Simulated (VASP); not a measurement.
Runs of VASP 6.6.1 on ZrWS3. The structure is that of space group Pm-3m (No. 221), or close to it. The cells are those of the table. 

| task | spin | cell | k mesh | cutoff (eV) | gap on the mesh (eV) | pressure (GPa) | moment (μB) |
| --- | --- | --- | --- | --- | --- | --- | --- |
| single point | collinear, ferromagnetic start | a = 4.652 Å, 5 atoms | 8 × 8 × 8 | 520 | none | (a) | 0.00 |
| single point | collinear, ferrimagnetic start | a = 4.587 Å, 5 atoms | 4 × 4 × 4 | 520 | none | 4.9 | (b) |
| relaxation of cell and atoms | collinear, ferrimagnetic start | relaxed from a = 4.587 Å, 5 atoms | 4 × 4 × 4 | 600 | - | 0.0 | 0.95 |
| single point | off | a = 4.587 Å, 5 atoms | 4 × 4 × 4 | 520 | none | 4.2 | - |
| single point | collinear, ferrimagnetic start | a = 4.649 Å, 5 atoms | 4 × 4 × 4 | 520 | none | 0.0 | 0.95 |

Alike in all rows: level PBE; potentials or basis VASP PAW PBE potentials, release 64 (Zr_sv, W_sv, S); smearing gaussian 0.1 eV.

Fill in the values left out.

(a) -1.1; (b) 0.93.

Caveats: spin-orbit coupling is left out, which moves the levels of the heavy elements; the bands computed are all filled at some k points, so no gap is given (some runs).

A k mesh can miss the band edges, and the runs leave out spin-orbit coupling on W, Zr.

A gap of «none» marks levels without a gap at the run's occupations.

Wall time of the runs with 5 atoms in the input: PBE single point (4 runs), 19 s to 2.4 min each; PBE cell relaxation, 1.9 min. They ran on one MPI rank of AMD EPYC 9R45 (Zen 5) or Intel Xeon 6975P-C (Granite Rapids). Launch command: `mpirun -np 1 vasp_std > vasp.out`. Each time covers all that its run computed. The hosts were shared with other jobs, which can slow a run.

A closer look at the VASP input:

There is a warning in the output of one of the VASP runs behind these results (ZrWS3, PBE, 4×4×4 mesh):

```
Your highest band is occupied at some k-points! Unless you are
performing a calculation for an insulator or semiconductor, without
unoccupied bands, you have included TOO FEW BANDS!! Please increase
the parameter NBANDS in file INCAR to ensure that the highest band
is unoccupied at all k-points. It is always recommended to include
a few unoccupied bands to accelerate the convergence of
molecular-dynamics runs (even for insulators or semiconductors),
since the presence of unoccupied bands improves wavefunction
prediction and helps to suppress 'band-crossings'.
```

With 26 bands the highest one wasn't always empty. A run without an empty band can't tell whether further states should be occupied, and if they should, its results are off.

The run was repeated with this line in the INCAR, and nothing else changed:

```
NBANDS = 37
```

The warning no longer appears.

|  | first run | second run |
| --- | --- | --- |
| relaxed length of the first cell vector (Å) | 4.649 | 4.649 |
| size of the cell's net moment (μB) | 0.95 | 0.95 |

Here the values hardly move, which could only be known by checking.

Both runs used VASP 6.6.1, the later one in a build with local bug fixes. The second took 248 s on one core of an Intel Xeon Platinum 8375C, on a shared host.
